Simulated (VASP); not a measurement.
# Si (Fd-3m) in VASP: G0W0 quasiparticle levels with PBEsol

Aim: the G0W0 quasiparticle levels of Si with PBEsol.

Everything below comes from runs of VASP 6.6.1. Logs are shortened: lines on timing, memory, paths and dates and some standing lists are left out, and cuts for length are marked.

## 1. The structure

The structure is cubic, space group Fd-3m (No. 227). The conventional cell has a = 5.427 Å, b = 5.427 Å, c = 5.427 Å, α = 90.00°, β = 90.00°, γ = 90.00°. Si (site symmetry -43m) has 4 Si at 2.35 Å as nearest neighbours.

## 2. G0W0 quasiparticle levels, PBEsol

POSCAR

```
Si
1.0
    0.0000000000      2.7135600000      2.7135600000
    2.7135600000      0.0000000000      2.7135600000
    2.7135600000      2.7135600000      0.0000000000
Si
2
Direct
    0.7500000000      0.7500000000      0.7500000000
    0.5000000000      0.5000000000      0.5000000000
```

INCAR.step1

```
SYSTEM = Si
PREC = Accurate
ENCUT = 450
EDIFF = 1E-8
ISMEAR = 0
SIGMA = 0.01
LREAL = .FALSE.
LASPH = .TRUE.
NELM = 100
ALGO = Normal
LWAVE = .TRUE.
LCHARG = .FALSE.
GGA = PS
KPAR = 8
```

INCAR.step2

```
SYSTEM = Si
PREC = Accurate
ENCUT = 450
EDIFF = 1E-8
ISMEAR = 0
SIGMA = 0.01
LREAL = .FALSE.
LASPH = .TRUE.
NELM = 1
ALGO = Exact
LWAVE = .TRUE.
LCHARG = .FALSE.
GGA = PS
NBANDS = 104
LOPTICS = .TRUE.
ISTART = 1
KPAR = 8
```

INCAR.step3

```
SYSTEM = Si
PREC = Accurate
ENCUT = 450
EDIFF = 1E-8
ISMEAR = 0
SIGMA = 0.01
LREAL = .FALSE.
LASPH = .TRUE.
ALGO = EVGW0
LWAVE = .FALSE.
LCHARG = .FALSE.
GGA = PS
NELMGW = 1
NBANDS = 104
ENCUTGW = 150
NOMEGA = 50
PRECFOCK = Fast
ISTART = 1
NBANDSGW = 12
KPAR = 8
```

KPOINTS

```
Automatic mesh
0
G
  5 5 5
  0 0 0
```

Potentials or basis: VASP PAW PBE potentials, release 64 (Si_GW).

Command:

```sh
$ cat potpaw_PBE.64/Si_GW/POTCAR > POTCAR
$ cp INCAR.step1 INCAR
$ mpirun -np 8 vasp_std > vasp.out
$ cp INCAR.step2 INCAR
$ mpirun -np 8 vasp_std > vasp.out
$ cp INCAR.step3 INCAR
$ mpirun -np 8 vasp_std > vasp.out
```

OUTCAR:

```text
SYSTEM = Si
   PREC = Accurate
   ENCUT = 450
   EDIFF = 1E-8
   ISMEAR = 0
   LREAL = .FALSE.
   LASPH = .TRUE.
   GGA = PS
   NELMGW = 1
   ENCUTGW = 150
   PRECFOCK = Fast
   ISTART = 1

 ion  position               nearest neighbor table
   1  0.750  0.750  0.750-   2 2.35   2 2.35   2 2.35   2 2.35
   2  0.500  0.500  0.500-   1 2.35   1 2.35   1 2.35   1 2.35

  LATTYP: Found a face centered cubic cell.
 ALAT       =     5.4271200000

  Lattice vectors:

 A1 = (   0.0000000000,   2.7135600000,   2.7135600000)
 A2 = (   2.7135600000,   0.0000000000,   2.7135600000)
 A3 = (   2.7135600000,   2.7135600000,   0.0000000000)

Analysis of symmetry for initial positions (statically):
=====================================================================
 Subroutine PRICEL returns:
 Original cell was already a primitive cell.

 Routine SETGRP: Setting up the symmetry group for a
 face centered cubic supercell.

 Subroutine GETGRP returns: Found 48 space group operations
 (whereof 24 operations were pure point group operations)
 out of a pool of 48 trial point group operations.

The static configuration has the point symmetry T_d .
 The point group associated with its full space group is O_h .

Analysis of symmetry for dynamics (positions and initial velocities):
=====================================================================
 Subroutine PRICEL returns:
 Original cell was already a primitive cell.

 Routine SETGRP: Setting up the symmetry group for a
 face centered cubic supercell.

 Subroutine GETGRP returns: Found 48 space group operations
 (whereof 24 operations were pure point group operations)
 out of a pool of 48 trial point group operations.

The dynamic configuration has the point symmetry T_d .
 The point group associated with its full space group is O_h .

 Subroutine INISYM returns: Found 48 space group operations
 (whereof 24 operations are pure point group operations),
 and found     1 'primitive' translations

----------------------------------------------------------------------------------------

                                     Primitive cell

  volume of cell :      39.9621

  direct lattice vectors                    reciprocal lattice vectors
     0.000000000  2.713560000  2.713560000    -0.184259792  0.184259792  0.184259792
     2.713560000  0.000000000  2.713560000     0.184259792 -0.184259792  0.184259792
     2.713560000  2.713560000  0.000000000     0.184259792  0.184259792 -0.184259792

  length of vectors
     3.837553354  3.837553354  3.837553354     0.319147321  0.319147321  0.319147321

  position of ions in fractional coordinates (direct lattice)
     0.750000000  0.750000000  0.750000000
     0.500000000  0.500000000  0.500000000

  ion indices of the primitive-cell ions
   primitive index   ion index
                 1           1
                 2           2

----------------------------------------------------------------------------------------

 KPOINTS: Automatic mesh

Automatic generation of k-mesh.
 Grid dimensions read from file:
 generate k-points for:    5    5    5

 Generating k-lattice:

  Cartesian coordinates                     Fractional coordinates (reciprocal lattice)
    -0.036851958  0.036851958  0.036851958     0.200000000  0.000000000  0.000000000
     0.036851958 -0.036851958  0.036851958     0.000000000  0.200000000  0.000000000
     0.036851958  0.036851958 -0.036851958     0.000000000  0.000000000  0.200000000

  Length of vectors
     0.063829464  0.063829464  0.063829464

  Shift w.r.t. Gamma in fractional coordinates (k-lattice)
     0.000000000  0.000000000  0.000000000

 Subroutine IBZKPT returns following result:
 ===========================================

 Found     10 irreducible k-points:

 Following reciprocal coordinates:
            Coordinates               Weight
  0.000000  0.000000  0.000000      1.000000
  0.200000  0.000000  0.000000      8.000000
  0.400000  0.000000  0.000000      8.000000
  0.200000  0.200000  0.000000      6.000000
  0.400000  0.200000  0.000000     24.000000
 -0.400000  0.200000  0.000000     24.000000
 -0.200000  0.200000  0.000000     12.000000
  0.400000  0.400000  0.000000      6.000000
 -0.400000  0.400000  0.000000     12.000000
 -0.400000  0.400000  0.200000     24.000000
   k-points           NKPTS =     10   k-points in BZ     NKDIM =    125   number of bands    NBANDS=    104
   number of dos      NEDOS =    301   number of ions     NIONS =      2
   total plane-waves  NPLWV =  21952
   dimension x,y,z NGX =    28 NGY =   28 NGZ =   28
   dimension x,y,z NGXF=    56 NGYF=   56 NGZF=   56
   ions per type =               2
   NGX,Y,Z   is equivalent  to a cutoff of  12.13, 12.13, 12.13 a.u.
   NGXF,Y,Z  is equivalent  to a cutoff of  24.26, 24.26, 24.26 a.u.
 SYSTEM =  Si
   PREC   = accura    normal or accurate (medium, high low for compatibility)
   ISTART =      1    job   : 0-new  1-cont  2-samecut
   ICHARG =      0    charge: 1-file 2-atom 10-const
   ISPIN  =      1    spin polarized calculation?
   LNONCOLLINEAR =      F non collinear calculations
   LSORBIT =      F    spin-orbit coupling
   LASPH  =      T    aspherical Exc in radial PAW
   ENCUT  =  450.0 eV  33.07 Ry    5.75 a.u.   6.64  6.64  6.64*2*pi/ulx,y,z
   NELM   =     60;   NELMIN=  2; NELMDL=  0     # of ELM steps
   EDIFF  = 0.1E-07   stopping-criterion for ELM
   LREAL  =      F    real-space projection
   EDIFFG = 0.1E-06   stopping-criterion for IOM
   NSW    =      0    number of steps for IOM
   IBRION =     -1    ionic relax: 0-MD 1-quasi-New 2-CG
   NFREE  =      0    steps in history (QN), initial steepest desc. (CG)
   ISIF   =      0    stress and relaxation
   ISYM   =      3    0-nonsym 1-usesym 2-fastsym
   POTIM  = 0.5000    time-step for ionic-motion
   TEBEG  =    0.0;   TEEND  =   0.0 temperature during run
   PSTRESS=    0.0 pullay stress
   NELECT =       8.0000    total number of electrons
   NUPDOWN=      -1.0000    fix difference up-down
   EMIN   =  10.00;   EMAX   =-10.00  energy-range for DOS
   EFERMI =   0.00;   METHOD = LEGACY
   ISMEAR =     0;   SIGMA  =   0.01  broadening in eV -4-tet -1-fermi 0-gaus
   EFERMI_NEDOS =   21; number of points for ismear=-14 and -15
   IALGO  =     38    algorithm
   IMIX   =      4    mixing-type and parameters
     AMIX     =   0.40;   BMIX     =  1.00
     AMIX_MAG =   1.60;   BMIX_MAG =  1.00
  volume/ion in A,a.u.               =      19.98       134.84
  Fermi-wavevector in a.u.,A,eV,Ry     =   0.957684  1.809760 12.478691  0.917158
  Thomas-Fermi vector in A             =   2.086724
   LORBIT       =      0    0 simple, 1 ext, 2 COOP (PROOUT), +10 PAW based schemes
   GGA     = PS    functional components
   LHFCALC =     T    Hartree Fock is set to
   PRECFOCK=fast      Normal, Fast or Accurate (Low or Medium for compatibility)
   ENCUT4O =  -1.0   cutoff for four orbital integrals eV
   NKREDX  =     1    reduce k-point grid by
   NKREDY  =     1    reduce k-point grid by
   NKREDZ  =     1    reduce k-point grid by
   AEXX    =    1.0000 exact exchange contribution
   HFSCREEN=    0.0000 screening length (either q_TF or 0.3 A-1)
   HFSCREENC=   0.0000 screening length for correlation (either q_TF or 0.3 A-1)
   ENCUTFOCK=  -1.0 apply spherical cutoff to Coloumb kernel
   IVDW    =     0    specifies the selected vdW correction
   LEPSILON=     F    determine dielectric tensor
   LRPA    =     F    only Hartree local field effects (RPA)
   LRPAFORCE           =     F    calculate RPA forces
   ENCUTGW             = 150.0    cutoff for response function in eV
   ENCUTGWSOFT         = 120.0    soft cutoff for Coulomb kernel in GW response function in eV
   ENCUTLF             =  -1.0    cutoff for local field effects
   NELMGW              =     1    number of iterations in solving QP/BSE equation
   NELMHF              =     1    number of iterations in the inner HF iteration
   NKREDLFX            =     1    NKREDLFY  =   1   NKREDLFZ  =   1
 non-spin polarized calculation
 Gauss-broadening in eV      SIGMA  =   0.01
  energy-cutoff  :      450.00
  volume of cell :       39.96
 maximum number of plane-waves:       893
  NGX = 16; NGY = 16; NGZ = 16
   NGX = 13   NGY = 13   NGZ = 13
 maximum number of plane-waves:       170

 QP shifts <psi_nk| G(iteration)W_0 |psi_nk>: iteration 1
 for sc-GW calculations column KS-energies equals QP-energies in previous step
 and V_xc(KS)=  KS-energies - (<T + V_ion + V_H > + <T+V_H+V_ion>^1  + <V_x>^1)

 k-point   1 :       0.0000    0.0000    0.0000
  band No.  KS-energies  QP-energies   sigma(KS)   V_xc(KS)     V^pw_x(r,r')   Z            occupation Imag(sigma)

      1      -6.5483      -6.9660     -11.1145     -10.4777     -17.4922       0.6560       2.0000       1.1811
      2       5.4602       4.9928     -12.0178     -11.3987     -12.7848       0.7550       2.0000       0.0752
      3       5.4602       4.9928     -12.0178     -11.3987     -12.7848       0.7550       2.0000       0.0752
      4       5.4602       4.9928     -12.0178     -11.3987     -12.7848       0.7550       2.0000       0.0752
      5       7.9730       8.1713      -9.9053     -10.1684      -5.6896       0.7536       0.0000      -0.0554
      6       7.9730       8.1713      -9.9053     -10.1684      -5.6896       0.7536       0.0000      -0.0554
      7       7.9730       8.1713      -9.9053     -10.1684      -5.6896       0.7536       0.0000      -0.0554
      8       8.7994       9.1040     -10.6710     -11.0808      -5.9621       0.7435       0.0000      -0.0569
      9      13.1420      13.3994      -9.7201     -10.0678      -4.2168       0.7405       0.0000      -0.2180
     10      13.1420      13.3994      -9.7201     -10.0678      -4.2168       0.7405       0.0000      -0.2180
     11      13.1720      13.1848      -8.0790      -8.0956      -2.6982       0.7675       0.0000      -0.2821
     12      16.5543      16.5719      -8.5278      -8.5512      -2.2881       0.7475       0.0000      -0.5449

 k-point   2 :       0.2000    0.0000    0.0000
  band No.  KS-energies  QP-energies   sigma(KS)   V_xc(KS)     V^pw_x(r,r')   Z            occupation Imag(sigma)

      1      -6.0278      -6.4604     -11.1772     -10.5244     -17.3187       0.6626       2.0000       1.1055
      2       2.4247       1.9428     -11.4953     -10.8342     -13.3637       0.7289       2.0000       0.1236
      3       4.8733       4.4106     -11.8150     -11.1982     -12.7294       0.7502       2.0000       0.0731
      4       4.8733       4.4106     -11.8150     -11.1982     -12.7294       0.7502       2.0000       0.0731
      5       7.6173       7.8111      -9.9990     -10.2558      -5.8143       0.7547       0.0000      -0.0444
      6       8.7778       8.9724     -10.0354     -10.2965      -5.5661       0.7456       0.0000      -0.0680
      7       8.7778       8.9724     -10.0354     -10.2965      -5.5661       0.7456       0.0000      -0.0680
      8      11.4684      11.6986     -10.5589     -10.8716      -5.2560       0.7361       0.0000      -0.1664
      9      12.4388      12.6381      -9.3824      -9.6489      -4.0125       0.7479       0.0000      -0.2095
     10      12.4388      12.6381      -9.3824      -9.6489      -4.0125       0.7479       0.0000      -0.2095
     11      14.3967      14.4114      -8.2474      -8.2668      -2.5215       0.7549       0.0000      -0.3652
     12      16.2337      16.2792      -8.5773      -8.6383      -2.5362       0.7454       0.0000      -0.4826
[... 100 lines left out ...]
      1      -2.6004      -3.0589     -11.6267     -10.9662     -16.2187       0.6942       2.0000       0.5957
      2      -2.0010      -2.4625     -11.5453     -10.8804     -15.8227       0.6941       2.0000       0.5107
      3       1.3239       0.8222     -10.7394     -10.0423     -12.9926       0.7198       2.0000       0.1430
      4       2.8555       2.3324     -11.4495     -10.7369     -13.2185       0.7342       2.0000       0.0903
      5       6.3631       6.4804      -9.0412      -9.1935      -5.1569       0.7703       0.0000      -0.0461
      6       8.5168       8.6530      -9.5342      -9.7145      -5.1060       0.7555       0.0000      -0.0673
      7      13.5180      13.7206     -10.1849     -10.4638      -4.0011       0.7264       0.0000      -0.3529
      8      14.0718      14.2568     -10.2764     -10.5287      -4.3384       0.7331       0.0000      -0.3290
      9      14.1423      14.3465     -10.2989     -10.5812      -3.9407       0.7236       0.0000      -0.3960
     10      14.4650      14.6299      -9.8785     -10.1009      -3.9955       0.7411       0.0000      -0.3602
     11      19.7223      19.9130     -10.3479     -10.6144      -3.1419       0.7157       0.0000      -0.8409
     12      19.7875      19.9830     -10.3034     -10.5725      -3.2260       0.7262       0.0000      -0.9182

 k-point  10 :      -0.4000    0.4000    0.2000
  band No.  KS-energies  QP-energies   sigma(KS)   V_xc(KS)     V^pw_x(r,r')   Z            occupation Imag(sigma)

      1      -3.3735      -3.8379     -11.5153     -10.8450     -16.4588       0.6928       2.0000       0.7100
      2      -1.1155      -1.5795     -11.6856     -11.0181     -15.5242       0.6951       2.0000       0.3935
      3       1.4113       0.9131     -10.7822     -10.0907     -13.0030       0.7205       2.0000       0.1397
      4       2.4145       1.9173     -11.0215     -10.3423     -12.7677       0.7321       2.0000       0.1079
      5       8.7722       8.9198      -9.7020      -9.8983      -5.2164       0.7520       0.0000      -0.0701
      6       9.1224       9.2412      -9.3831      -9.5405      -4.8843       0.7547       0.0000      -0.0751
      7       9.8369      10.0544      -9.9044     -10.1986      -4.9523       0.7394       0.0000      -0.1065
      8      13.1823      13.3549      -9.9403     -10.1771      -4.0543       0.7288       0.0000      -0.2915
      9      13.8793      14.0843     -10.4259     -10.7075      -4.3093       0.7279       0.0000      -0.3475
     10      15.6147      15.8216     -10.1857     -10.4665      -3.8306       0.7368       0.0000      -0.4867
     11      18.7069      18.8968     -10.3684     -10.6301      -3.2887       0.7255       0.0000      -0.8009
     12      19.7799      19.8721      -9.3819      -9.5086      -2.6274       0.7281       0.0000      -0.7914
```

It took 51 s on 8 MPI ranks of AMD EPYC 7R13 (Zen 3), shared host; peak memory 0.36 GiB.

Results:

```
Band gap on the k mesh, mean-field level : 0.46 eV, indirect (least direct gap 2.51 eV)
Quasiparticle gap                        : 1.03 eV
Least direct quasiparticle gap           : 3.18 eV
```

Mean-field levels at points of the mesh, in eV from the valence-band top:
| k point | band 1 | band 2 | band 3 | band 4 | band 5 | band 6 | band 7 | band 8 |
| --- | --- | --- | --- | --- | --- | --- | --- | --- |
| (0.00, 0.00, 0.00) | -12.01 | 0.00 | 0.00 | 0.00 | 2.51 | 2.51 | 2.51 | 3.34 |

Caveat: screening cutoff and mesh are small and nothing is extrapolated, so the quasiparticle values aren't converged; an odd mesh through Γ misses points on the zone boundary, where band edges often lie.

Checking the settings:

The output of the VASP run above holds a warning:

```
Automatic setting of frequency mesh for GW failed. Frequency mesh
properly not suitable for determining QP energies. Consider
increasing number of kpoints.
```

The frequency grid, with NOMEGA = 50 and OMEGAMAX left to VASP, is too coarse for a Kohn–Sham gap of 0.46 eV. The warning speaks of k-points, but it appears when OMEGAMAX/NOMEGA is more than about half the Kohn–Sham gap, and a denser frequency grid ends it on the same k mesh.

The run was repeated with these lines in the INCAR, all else as before:

```
NOMEGA = 144
OMEGAMAX = 30
```

The warning no longer appears. A third run, with NOMEGA = 240, tests whether that is enough.

|  | first run | second run | third run |
| --- | --- | --- | --- |
| quasiparticle gap (eV) | 1.03 | 1.02 | 1.01 |
| least direct quasiparticle gap (eV) | 3.18 | 3.16 | 3.15 |

Here the coarse grid did little harm: the three values of the gap lie within 0.02 eV, and those of the direct gap within 0.03 eV. That could only be known by checking. The k mesh, the bands and the response cutoff are unchanged, so this says nothing about their convergence.

All runs used VASP 6.6.1, the later ones in a build with local bug fixes that don't change this comparison. The second took 100 s on one core of an Intel Xeon 6975P-C, on a shared host.
